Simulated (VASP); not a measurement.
Runs of VASP 6.6.1 on MgO. The structure is that of space group Fm-3m (No. 225), or close to it. The cells are those of the table. 

| task | cell | cutoff (eV) | smearing | mended | gap on the mesh (eV) | pressure (GPa) | relaxed volume (Å³/atom) |
| --- | --- | --- | --- | --- | --- | --- | --- |
| single point | a = 2.944 Å, angles 60.0°, 2 atoms | 600 | gaussian 0.1 eV | - | 5.03 | -0.1 | - |
| single point | a = 3.004 Å, angles 60.0°, 2 atoms | 750 | gaussian 0.1 eV | yes | 4.42 | -9.8 | - |
| single point | a = 2.942 Å, angles 60.0°, 2 atoms | 750 | gaussian 0.02 eV | yes | 5.04 | -0.1 | - |
| single point | a = 2.944 Å, angles 60.0°, 2 atoms | 750 | gaussian 0.1 eV | yes | (a) | (b) | - |
| relaxation of cell and atoms | relaxed from a = 3.004 Å, angles 60.0°, 2 atoms | 750 | gaussian 0.1 eV | yes | 5.03 | 0.0 | 9.01 |
| relaxation of cell and atoms | relaxed from a = 2.944 Å, angles 60.0°, 2 atoms | 750 | gaussian 0.02 eV | yes | 5.04 | 0.0 | 9.00 |

Alike in all rows: level LDA; potentials or basis VASP PAW LDA potentials, release 64 (Mg_sv, O); no spin polarisation; k mesh 8 × 8 × 8.

Estimate the missing entries.

(a) 5.02; (b) -0.5.

Caveats: the cutoff is under 1.25 times the usual one of these potentials, so pressure, stress and relaxed cells hold a basis-set (Pulay) error (at least some runs); the cell stands under tension (at least some runs).


Checking the settings:

There is a fault in the input of one of the VASP runs behind these results (MgO, LDA, 8×8×8 mesh, Mg_sv). ENCUT = 600 eV leaves little margin over the default cutoff (ENMAX) of the Mg_sv potential. An incomplete basis shows most in the stress, where it acts as a false pressure (Pulay stress), and so also in a relaxed cell. The usual choice for stresses is about 1.3 times the largest ENMAX.

The run was repeated with this line in the INCAR, all else as before:

```
ENCUT = 650
```

|  | first run | second run |
| --- | --- | --- |
| pressure (GPa) | -0.13 | -0.51 |
| gap on the k mesh (eV) | 5.03 | 5.03 |

With the change the pressure falls by 0.38 GPa. As far as this setting goes, the second run's values are the better ones. The other settings and the input cell are as before, and weren't tested.

Both runs used VASP 6.6.1, the later one in a build with local bug fixes that don't change this comparison. The second took 5 s on one core of an Intel Xeon Platinum 8259CL, on a shared host.

The runs were started with:

```sh
cat potpaw_LDA.64/Mg_sv/POTCAR potpaw_LDA.64/O/POTCAR > POTCAR
mpirun -np 1 vasp_std > vasp.out
```
